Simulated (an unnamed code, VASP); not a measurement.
## Mo2N: VASP beside the unnamed code

One calculation is typed for both programs; each brings its own data sets. How far apart do they land? The cell is taken from a series of runs on this material, whose earlier steps may have relaxed, scaled, displaced or heated it; both programs get it as it stands.

Method: plane waves, with VASP 6.6.1 beside it; PBE, in the unnamed code.

### Step 1. The structure

The cell holds 3 atoms: 1 N and 2 Mo. Cell: a = 2.773 Å, b = 2.794 Å, c = 28.600 Å, α = 90.0°, β = 90.0°, γ = 119.8°. Vacuum lies along c.

Structure file:

```xyz
3
Lattice="2.7731 0.0000 0.0000 -1.3866 2.4259 0.0000 0.0000 0.0000 28.6000" Properties=species:S:1:pos:R:3
N     0.0000    0.0000   10.0000
Mo    0.0000    1.6104   11.4047
Mo    1.3866    0.8155    8.5953
```

### Step 2. VASP: zone-centre phonons, PBE

Second derivatives magnify differences that forces hide, and they need a tight electronic threshold.

Lines of VASP's logs that name or quote its potential files are left out.

Input file INCAR:

```
SYSTEM = Mo2N
PREC = Accurate
ENCUT = 600
EDIFF = 1E-08
NELM = 120
ISMEAR = 1
SIGMA = 0.2
LREAL = .FALSE.
ALGO = Normal
GGA = PE
NBANDS = 22
LASPH = .TRUE.
LORBIT = 11
LWAVE = .FALSE.
LCHARG = .FALSE.
ISIF = 2
LDIPOL = .TRUE.
IDIPOL = 3
DIPOL = 0.5 0.5 0.35
LVHAR = .TRUE.
IBRION = 8
GGA_COMPAT = .FALSE.
NELMDL = -8
KPAR = 2
```

Input file POSCAR:

```
Mo2N
1.0
    2.7731339878      0.0000000000      0.0000000000
   -1.3865669939      2.4258631126      0.0000000000
    0.0000000000      0.0000000000     28.6000000000
N Mo
1 2
Direct
    0.0000000000      0.0000000000      0.3496503497
    0.3319237172      0.6638474344      0.3987641260
    0.6680762828      0.3361525656      0.3005365734
```

Input file KPOINTS:

```
Automatic mesh
0
Gamma
18 18 1
0 0 0
```

The projector-augmented-wave data sets are N and Mo_sv (PBE family, release 64).

The run is started by

```bash
> mpirun -np 2 vasp_std
```

Numbers of over 12 decimals in the logs are rounded to 6 here.

The program printed:

```text
[banner, memory and clock lines left out]
running    2 mpi-ranks, on    1 nodes
 distrk:  each k-point on    1 cores,    2 groups
 distr:  one band on    1 cores,    1 groups

 POSCAR found type information on POSCAR N Mo
 POSCAR found :  2 types and       3 ions
 LDA part: xc-table for (Slater+PW92), standard interpolation
 POSCAR, INCAR and KPOINTS ok, starting setup
 FFT: planning ... GRIDC
 FFT: planning ... GRID_SOFT
 FFT: planning ... GRID
 WAVECAR not read
 entering main loop
       N       E                     dE             d eps       ncg     rms          rms(c)
DAV:   1     0.319842617298E+03    0.31984E+03   -0.19791E+04  5276   0.135E+03
DAV:   2    -0.114359118588E+02   -0.33128E+03   -0.31973E+03  5052   0.361E+02
DAV:   3    -0.310630181930E+02   -0.19627E+02   -0.18648E+02  5150   0.784E+01
DAV:   4    -0.317613816441E+02   -0.69836E+00   -0.68052E+00  5036   0.132E+01
DAV:   5    -0.317824284195E+02   -0.21047E-01   -0.21004E-01  5072   0.190E+00
DAV:   6    -0.317831497918E+02   -0.72137E-03   -0.72099E-03  5310   0.285E-01
DAV:   7    -0.317831605505E+02   -0.10759E-04   -0.10758E-04  5106   0.327E-02
DAV:   8    -0.317831607790E+02   -0.22846E-06   -0.22859E-06  5228   0.462E-03    0.291E+01
DAV:   9    -0.285555552112E+02    0.32276E+01   -0.21907E+01  4670   0.319E+01    0.830E+00
DAV:  10    -0.282009545438E+02    0.35460E+00   -0.39075E+00  4624   0.124E+01    0.664E+00
DAV:  11    -0.280380456194E+02    0.16291E+00   -0.84152E-01  4718   0.674E+00    0.539E-01
DAV:  12    -0.280357305866E+02    0.23150E-02   -0.36614E-02  4508   0.159E+00    0.243E-01
DAV:  13    -0.280349502152E+02    0.78037E-03   -0.26647E-03  5248   0.395E-01    0.808E-02
DAV:  14    -0.280347179572E+02    0.23226E-03   -0.48049E-04  4940   0.153E-01    0.457E-02
[...]
DAV:  22    -0.280348823125E+02   -0.13959E-04   -0.85207E-07  3564   0.250E-03    0.374E-04
DAV:  23    -0.280348873886E+02   -0.50761E-05   -0.16290E-07  3532   0.115E-03    0.217E-04
DAV:  24    -0.280348905416E+02   -0.31531E-05   -0.10768E-07  3440   0.595E-04    0.106E-04
DAV:  25    -0.280348915687E+02   -0.10271E-05   -0.37489E-08  3202   0.357E-04    0.642E-05
DAV:  26    -0.280348917351E+02   -0.16633E-06   -0.31952E-09  2840   0.154E-04    0.192E-05
DAV:  27    -0.280348917798E+02   -0.44728E-07   -0.48033E-10  2620   0.768E-05    0.541E-06
DAV:  28    -0.280348917913E+02   -0.11494E-07   -0.30533E-11  2560   0.439E-05    0.486E-06
DAV:  29    -0.280348917954E+02   -0.41482E-08    0.18324E-10  2278   0.269E-05
   1 F= -.28034892E+02 E0= -.28034591E+02  d E =-.901843E-03
 Linear response reoptimize wavefunctions to high precision
DAV:   1    -0.280348917962E+02   -0.75215E-09    0.24192E-10  2452   0.151E-05
DAV:   2    -0.280348917962E+02    0.00000E+00    0.25973E-10  2152   0.569E-06
 Linear response DOF=           6
 Linear response progress:
  Degree of freedom:   1/  6
       N       E                     dE             d eps       ncg     rms          rms(c)
RMM:   1    -0.237906030576E+00   -0.23791E+00    0.35099E-02  8452   0.230E+00
RMM:   2    -0.224273041724E+00    0.13633E-01   -0.19526E-02  6346   0.585E-01    0.254E-01
RMM:   3    -0.225476340722E+00   -0.12033E-02   -0.30709E-03  6890   0.200E-01    0.135E-01
RMM:   4    -0.227041914941E+00   -0.15656E-02   -0.67285E-04  6619   0.126E-01    0.265E-02
RMM:   5    -0.227096520038E+00   -0.54605E-04   -0.58877E-05  7561   0.329E-02    0.637E-03
RMM:   6    -0.227052276444E+00    0.44244E-04   -0.48620E-06  7247   0.815E-03    0.196E-03
RMM:   7    -0.227048929007E+00    0.33474E-05   -0.95707E-07  7157   0.270E-03    0.464E-04
RMM:   8    -0.227055813224E+00   -0.68842E-05   -0.22721E-07  7709   0.968E-04    0.162E-04
RMM:   9    -0.227055438241E+00    0.37498E-06    0.32792E-07  7561   0.243E-04    0.375E-05
RMM:  10    -0.227055243470E+00    0.19477E-06   -0.10769E-07  7825   0.757E-05    0.131E-05
RMM:  11    -0.227055206224E+00    0.37246E-07    0.14312E-08  7325   0.279E-05    0.435E-06
RMM:  12    -0.227055191446E+00    0.14778E-07   -0.24530E-08  7284   0.997E-06    0.165E-06
RMM:  13    -0.227055188867E+00    0.25788E-08    0.88079E-09  6439   0.390E-06    0.512E-07
 first order change of Fermi-energy  -0.19557E-02
 force on displaced ion       1 direction 1 :  -3.626   0.000   0.000
 Linear response progress:
  Degree of freedom:   2/  6
[...]
RMM:   8    -0.269360593553E+00    0.26285E-04   -0.20063E-06  6745   0.117E-02    0.358E-03
RMM:   9    -0.269385476323E+00   -0.24883E-04   -0.43702E-06  7533   0.452E-03    0.196E-03
RMM:  10    -0.269402182649E+00   -0.16706E-04   -0.66511E-07  6464   0.306E-03    0.872E-04
RMM:  11    -0.269408450044E+00   -0.62674E-05   -0.96587E-07  6801   0.193E-03    0.475E-04
RMM:  12    -0.269409452037E+00   -0.10020E-05   -0.18109E-07  7069   0.107E-03    0.286E-04
RMM:  13    -0.269407024751E+00    0.24273E-05   -0.58822E-07  7215   0.838E-04    0.249E-04
RMM:  14    -0.269402952529E+00    0.40722E-05   -0.10450E-07  7433   0.572E-04    0.124E-04
RMM:  15    -0.269401564394E+00    0.13881E-05   -0.17079E-07  7177   0.396E-04    0.439E-05
RMM:  16    -0.269401038213E+00    0.52618E-06   -0.18177E-08  7132   0.158E-04    0.242E-05
RMM:  17    -0.269400760909E+00    0.27730E-06   -0.60515E-08  7264   0.160E-04    0.195E-05
[...]
RMM:   6    -0.526708820066E+00    0.35254E-03   -0.22501E-04 13720   0.653E-02    0.678E-03
RMM:   7    -0.526832590287E+00   -0.12377E-03   -0.61080E-05 14963   0.260E-02    0.319E-03
RMM:   8    -0.526880524876E+00   -0.47935E-04   -0.71788E-05 15632   0.104E-02    0.187E-03
RMM:   9    -0.526933372273E+00   -0.52847E-04   -0.96702E-05 14468   0.636E-03    0.314E-04
RMM:  10    -0.526930637673E+00    0.27346E-05   -0.77588E-05 15982   0.316E-03    0.173E-04
RMM:  11    -0.526930959832E+00   -0.32216E-06   -0.56606E-05 15910   0.187E-03    0.106E-04
RMM:  12    -0.526931540813E+00   -0.58098E-06   -0.36752E-05 15617   0.123E-03    0.441E-05
RMM:  13    -0.526931706453E+00   -0.16564E-06   -0.23936E-05 16116   0.779E-04    0.407E-05
RMM:  14    -0.526932388723E+00   -0.68227E-06   -0.15859E-05 15266   0.528E-04    0.302E-05
[...]
RMM:  20    -0.526933553662E+00   -0.11762E-07   -0.12430E-06 16148   0.482E-05    0.343E-06
RMM:  21    -0.526933697294E+00   -0.14363E-06   -0.87700E-07 14611   0.417E-05    0.328E-06
RMM:  22    -0.526933629384E+00    0.67910E-07   -0.53596E-07 13109   0.265E-05    0.144E-06
RMM:  23    -0.526933641842E+00   -0.12458E-07   -0.40438E-07 11204   0.164E-05    0.128E-06
RMM:  24    -0.526933644388E+00   -0.25459E-08   -0.27681E-07  8067   0.116E-05    0.162E-06
RMM:  25    -0.526933643203E+00    0.11850E-08   -0.19299E-07  7113   0.836E-06    0.214E-06
RMM:  26    -0.526933654967E+00   -0.11764E-07   -0.13629E-07 10558   0.689E-06    0.170E-06
RMM:  27    -0.526933647287E+00    0.76800E-08   -0.94458E-08  6961   0.477E-06    0.253E-06
 first order change of Fermi-energy   0.29597E-03
 force on displaced ion       2 direction 1 :  -3.706   0.027  -0.006
 Linear response progress:
  Degree of freedom:   5/  6
       N       E                     dE             d eps       ncg     rms          rms(c)
RMM:   1    -0.732859793046E+00   -0.73286E+00    0.37054E+00  4194   0.206E+01
RMM:   2    -0.532807087973E+00    0.20005E+00   -0.30058E-01  5836   0.380E+00    0.201E-01
RMM:   3    -0.530845922904E+00    0.19612E-02   -0.12102E-02  7824   0.628E-01    0.110E-01
[... 3 lines left out ...]
RMM:   7    -0.529147901986E+00   -0.11823E-03   -0.42468E-05  8230   0.245E-02    0.320E-03
RMM:   8    -0.529193950853E+00   -0.46049E-04   -0.17183E-05  8477   0.888E-03    0.179E-03
RMM:   9    -0.529236512199E+00   -0.42561E-04   -0.12409E-05  7933   0.495E-03    0.354E-04
RMM:  10    -0.529234280339E+00    0.22319E-05   -0.77395E-06  8466   0.245E-03    0.197E-04
RMM:  11    -0.529235310100E+00   -0.10298E-05   -0.51848E-06  9007   0.142E-03    0.103E-04
RMM:  12    -0.529234721462E+00    0.58864E-06   -0.31125E-06  8608   0.856E-04    0.463E-05
RMM:  13    -0.529235040630E+00   -0.31917E-06   -0.22624E-06  8333   0.555E-04    0.381E-05
RMM:  14    -0.529235220510E+00   -0.17988E-06   -0.12778E-06  9248   0.356E-04    0.450E-05
RMM:  15    -0.529234873528E+00    0.34698E-06   -0.80298E-07  7750   0.249E-04    0.758E-05
RMM:  16    -0.529235652003E+00   -0.77847E-06   -0.55349E-07  7277   0.204E-04    0.390E-05
RMM:  17    -0.529235928017E+00   -0.27601E-06   -0.29976E-07  8249   0.131E-04    0.282E-05
RMM:  18    -0.529236225353E+00   -0.29734E-06   -0.23226E-07  8677   0.937E-05    0.169E-05
RMM:  19    -0.529236501635E+00   -0.27628E-06   -0.83755E-08  8448   0.721E-05    0.108E-05
RMM:  20    -0.529236670576E+00   -0.16894E-06   -0.84530E-08  9031   0.498E-05    0.156E-05
RMM:  21    -0.529236701159E+00   -0.30583E-07   -0.29824E-08  9389   0.289E-05    0.167E-05
RMM:  22    -0.529236614255E+00    0.86904E-07   -0.32207E-08  7099   0.227E-05    0.107E-05
RMM:  23    -0.529236601346E+00    0.12909E-07   -0.21905E-08  7911   0.137E-05    0.958E-06
RMM:  24    -0.529236601337E+00    0.88004E-11   -0.13477E-08  3824   0.887E-06    0.924E-06
 first order change of Fermi-energy   0.27737E-01
 force on displaced ion       2 direction 2 :   0.000  -3.505   0.106
 Linear response progress:
  Degree of freedom:   6/  6
       N       E                     dE             d eps       ncg     rms          rms(c)
RMM:   1    -0.123419159601E+01   -0.12342E+01    0.37855E+00  5238   0.206E+01
RMM:   2    -0.106616247497E+01    0.16803E+00   -0.81501E-01  5922   0.416E+00    0.231E+00
RMM:   3    -0.497851105814E+01   -0.39123E+01   -0.24900E+00  8136   0.663E+00    0.111E+01
RMM:   4    -0.796041957729E+00    0.41825E+01   -0.16024E+00  8453   0.527E+00    0.611E-01
RMM:   5    -0.784299286063E+00    0.11743E-01   -0.58410E-02  7966   0.110E+00    0.171E-01
RMM:   6    -0.785229403147E+00   -0.93012E-03   -0.72279E-03  8607   0.356E-01    0.672E-02
RMM:   7    -0.785710692806E+00   -0.48129E-03   -0.16763E-03  8351   0.141E-01    0.436E-02
RMM:   8    -0.785894186613E+00   -0.18349E-03   -0.64837E-04  8578   0.714E-02    0.165E-02
RMM:   9    -0.785994479244E+00   -0.10029E-03   -0.37747E-05  8319   0.335E-02    0.903E-03
RMM:  10    -0.786148947780E+00   -0.15447E-03   -0.39704E-05  7886   0.208E-02    0.421E-03
RMM:  11    -0.786182518326E+00   -0.33571E-04    0.39431E-06  8674   0.111E-02    0.191E-03
RMM:  12    -0.786219666766E+00   -0.37148E-04   -0.17638E-06  7404   0.832E-03    0.109E-03
RMM:  13    -0.786226032795E+00   -0.63660E-05    0.36202E-07  8241   0.476E-03    0.604E-04
RMM:  14    -0.786213196858E+00    0.12836E-04    0.89087E-07  7559   0.314E-03    0.705E-04
[...]
RMM:  23    -0.786186204313E+00   -0.10809E-05    0.73430E-08  7576   0.869E-05    0.915E-06
RMM:  24    -0.786186523411E+00   -0.31910E-06    0.48050E-08  7706   0.567E-05    0.211E-06
RMM:  25    -0.786186638522E+00   -0.11511E-06    0.92264E-09  7381   0.326E-05    0.223E-06
RMM:  26    -0.786186581944E+00    0.56578E-07    0.26288E-08  7535   0.216E-05    0.104E-06
RMM:  27    -0.786186549147E+00    0.32797E-07    0.19493E-08  7956   0.139E-05    0.462E-07
RMM:  28    -0.786186526624E+00    0.22523E-07    0.79900E-09  7392   0.982E-06    0.262E-07
RMM:  29    -0.786186536968E+00   -0.10344E-07    0.95377E-09  3715   0.674E-06    0.282E-07
RMM:  30    -0.786186541211E+00   -0.42431E-08    0.57528E-09  3392   0.510E-06    0.604E-07
 first order change of Fermi-energy  -0.45124E+00
 force on displaced ion       2 direction 3 :   0.000   0.125 -43.471
 Linear response finished
```

From OUTCAR (step 2):

```text
ion  position               nearest neighbor table
   1  0.000  0.000  0.350-   3 2.14   3 2.14   2 2.14   2 2.14   3 2.14   2 2.14
   2  0.332  0.664  0.399-   1 2.14   1 2.14   1 2.14   3 3.23   3 3.23   3 3.25
   3  0.668  0.336  0.301-   1 2.14   1 2.14   1 2.14   2 3.23   2 3.23   2 3.25

  LATTYP: Found a base centered orthorhombic cell.
 ALAT       =     2.7731339878
 B/A-ratio  =     1.7495462702
 C/A-ratio  =    10.3132413096

 Subroutine GETGRP returns: Found  4 space group operations
 (whereof  2 operations were pure point group operations)

The static configuration has the point symmetry C_1h.
 The point group associated with its full space group is C_2h.

 Found     91 irreducible k-points:

   k-points           NKPTS =     91   k-points in BZ     NKDIM =     91   number of bands    NBANDS=     22

   dimension x,y,z NGX =    24 NGY =   24 NGZ =  240
   dimension x,y,z NGXF=    48 NGYF=   48 NGZF=  480

   ENCUT  =  600.0 eV  44.10 Ry    6.64 a.u.   5.54  5.58 57.12*2*pi/ulx,y,z

   NELECT =      33.0000    total number of electrons

 k-points in reciprocal lattice and weights: Automatic mesh
   0.00000000  0.00000000  0.00000000       0.003
   0.05555556 -0.00000000  0.00000000       0.012
   0.11111111 -0.00000000  0.00000000       0.012
   0.16666667 -0.00000000  0.00000000       0.012
   0.22222222 -0.00000000  0.00000000       0.012
   0.27777778  0.00000000  0.00000000       0.012
   0.33333333 -0.00000000  0.00000000       0.012
   0.38888889  0.00000000  0.00000000       0.012
   0.44444444 -0.00000000  0.00000000       0.012
[...]
0.11111111  0.44444444  0.00000000       0.006
   0.00000000  0.50000000  0.00000000       0.003

 dipolmoment           0.000000      0.000000     -0.000000 electrons x Angstroem

 average (electrostatic) potential at core
       1 -72.1769       2 -83.8401       3 -83.8401

  Total        0.6715159      0.2254648      0.0593166      0.0000000     -0.0004943      0.0000000
  in kB        5.5919555      1.8775266      0.4939511      0.0000000     -0.0041161      0.0000000
  external PRESSURE =       2.6544777 kB  Pullay stress =       0.0000000 kB

  energy-cutoff  :      600.00
  volume of cell :      192.40
      direct lattice vectors                 reciprocal lattice vectors
     2.773133988  0.000000000  0.000000000     0.360602843  0.206112207  0.000000000
    -1.386566994  2.425863113  0.000000000     0.000000000  0.412224414  0.000000000
     0.000000000  0.000000000 28.600000000     0.000000000  0.000000000  0.034965035

 POSITION                                       TOTAL-FORCE (eV/Angst)
 -----------------------------------------------------------------------------------
      0.00000      0.00000     10.00000        -0.000000      0.000000     -0.000000
      0.00000      1.61040     11.40465         0.000000     -0.000143      0.043452
      1.38657      0.81546      8.59535        -0.000000      0.000143     -0.043452
 -----------------------------------------------------------------------------------
    total drift:                               -0.000000      0.000001      0.000015

 Eigenvectors and eigenvalues of the dynamical matrix
 ----------------------------------------------------

   1 f  =   20.062368 THz   126.055576 2PiTHz  669.208563 cm-1    82.971250 meV
             X         Y         Z           dx          dy          dz
      0.000000  0.000000 10.000000     0.000000   -0.001317    0.535761
      0.000000  1.610403 11.404654     0.000000    0.000206   -0.597059
      1.386567  0.815460  8.595346    -0.000000    0.000206   -0.597059

   2 f  =    8.273698 THz    51.985178 2PiTHz  275.980861 cm-1    34.217250 meV
             X         Y         Z           dx          dy          dz
      0.000000  0.000000 10.000000    -0.000000   -0.965684   -0.000188
      0.000000  1.610403 11.404654     0.000000    0.183646    0.001044
      1.386567  0.815460  8.595346     0.000000    0.183646    0.001044

   3 f  =    8.239931 THz    51.773014 2PiTHz  274.854517 cm-1    34.077602 meV
             X         Y         Z           dx          dy          dz
      0.000000  0.000000 10.000000     0.965570   -0.000000   -0.000000
      0.000000  1.610403 11.404654    -0.183950    0.000000   -0.000000
      1.386567  0.815460  8.595346    -0.183950    0.000000    0.000000

   4 f  =    5.608905 THz    35.241787 2PiTHz  187.092917 cm-1    23.196555 meV
             X         Y         Z           dx          dy          dz
      0.000000  0.000000 10.000000     0.000000   -0.000000    0.000000
      0.000000  1.610403 11.404654    -0.000000   -0.020666    0.706805
      1.386567  0.815460  8.595346     0.000000    0.020666   -0.706805

   5 f  =    3.779882 THz    23.749698 2PiTHz  126.083288 cm-1    15.632328 meV
             X         Y         Z           dx          dy          dz
      0.000000  0.000000 10.000000    -0.000000    0.000000    0.000000
      0.000000  1.610403 11.404654    -0.707107   -0.000000   -0.000000
      1.386567  0.815460  8.595346     0.707107    0.000000    0.000000

   6 f  =    3.636799 THz    22.850679 2PiTHz  121.310540 cm-1    15.040583 meV
             X         Y         Z           dx          dy          dz
      0.000000  0.000000 10.000000     0.000000    0.000000    0.000000
      0.000000  1.610403 11.404654    -0.000000    0.706805    0.020666
      1.386567  0.815460  8.595346     0.000000   -0.706805   -0.020666

   7 f/i=    0.005412 THz     0.034004 2PiTHz    0.180523 cm-1     0.022382 meV
             X         Y         Z           dx          dy          dz
      0.000000  0.000000 10.000000     0.260144   -0.000000    0.000000
      0.000000  1.610403 11.404654     0.682761   -0.000000    0.000000
      1.386567  0.815460  8.595346     0.682761   -0.000000    0.000000

   8 f/i=    0.009107 THz     0.057219 2PiTHz    0.303768 cm-1     0.037662 meV
             X         Y         Z           dx          dy          dz
      0.000000  0.000000 10.000000     0.000000    0.259716   -0.000024
      0.000000  1.610403 11.404654     0.000000    0.682843   -0.000062
      1.386567  0.815460  8.595346     0.000000    0.682843   -0.000062

   9 f/i=   18.376176 THz   115.460922 2PiTHz  612.963266 cm-1    75.997725 meV
             X         Y         Z           dx          dy          dz
      0.000000  0.000000 10.000000     0.000000   -0.000628   -0.844370
      0.000000  1.610403 11.404654     0.000000    0.000070   -0.378840
      1.386567  0.815460  8.595346     0.000000    0.000070   -0.378840

 ELASTIC MODULI CONTR FROM IONIC RELAXATION (kBar)
 Direction    XX          YY          ZZ          XY          YZ          ZX
 --------------------------------------------------------------------------------
 XX        -285.9036   -265.8931   -289.8816      0.0000     51.0715     -0.0000
 YY        -265.8931   -396.6713   -342.3013      0.0000    -46.7200     -0.0000
 ZZ        -289.8816   -342.3013   -329.3028      0.0000      5.9258     -0.0000
 XY           0.0000      0.0000      0.0000    -19.6592      0.0000     51.5609
 YZ          51.0715    -46.7200      5.9258      0.0000    -68.5444     -0.0000
 ZX          -0.0000     -0.0000     -0.0000     51.5609     -0.0000   -135.2303
 --------------------------------------------------------------------------------

 vacuum level on the upper side and lower side of the slab         3.410         3.410
```

This run has no spin polarisation, so a moment on Mo, if there is one, isn't seen. Its electron count is odd, so without a moment it is a metal by construction. Energies printed during the response cycles are not total energies of the cell.

### Going back: the dipole correction in a response run

The input of VASP's phonon run in step 2 combines linear response (IBRION = 8) with the dipole correction (LDIPOL). VASP doesn't warn of that, but in this version the combination can spoil the modes that move atoms along the normal. The modes show it: a free slab can be moved in any direction at no cost, so three of them must be zero, yet only two lie within 10 cm⁻¹ of zero.

The rerun leaves the dipole correction out. Changes to INCAR:

```diff
-LDIPOL = .TRUE.
-IDIPOL = 3
-DIPOL = 0.5 0.5 0.35
-LVHAR = .TRUE.
-KPAR = 2
+KPAR = 8
```

KPAR shares the k points among the ranks. The runs of the test:

| run | LDIPOL |
| --- | --- |
| first run | on |
| rerun | off |
| finite displacements | on |

The modes in cm⁻¹, with imaginary ones negative and each column sorted, so that a row need not be the same vibration throughout:

| no. | first run | rerun | finite displacements |
| --- | --- | --- | --- |
| 1 | -613.0 | -0.4 | -0.1 |
| 2 | -0.3 | -0.2 | -0.1 |
| 3 | -0.2 | -0.1 | 0.0 |
| 4 | 121.3 | 121.3 | 121.1 |
| 5 | 126.1 | 126.1 | 125.8 |
| 6 | 187.1 | 187.9 | 186.8 |
| 7 | 274.9 | 274.9 | 273.4 |
| 8 | 276.0 | 276.0 | 274.7 |
| 9 | 669.2 | 586.4 | 586.5 |

Finite displacements (IBRION = 6) are an independent check, and do work with the dipole correction. Row by row, the rerun and that check differ by at most 1.5 cm⁻¹. The first run was on 2 MPI ranks of Intel Xeon 6975P-C (Granite Rapids), shared host. The new runs used another build of VASP 6.6.1, on 8 MPI ranks of AMD EPYC (Zen 3) in a virtual machine, shared host.

Row by row, the first run and the rerun differ most at no. 1 (-613.0 against -0.4 cm⁻¹) and no. 9 (669.2 against 586.4 cm⁻¹). These values supersede the first ones. Other numbers and conclusions above still rest on the first settings, and may be off too.

[end of part 1 of 2]

[Lines on the potential files, build, host, timing and source positions are cut from VASP's logs without a mark.]

[Logs are printed without paths, hosts, clocks, repeated set-up lines and the standing remarks that a program may print on its own settings, such as how far it seeks lower states.]

[Hosts, paths, dates, database ids (printed as entryN), source tags and the programs' standing remarks are cut or masked in the printed files.]

[VASP runs that did not converge can be left out without a line of their own.]
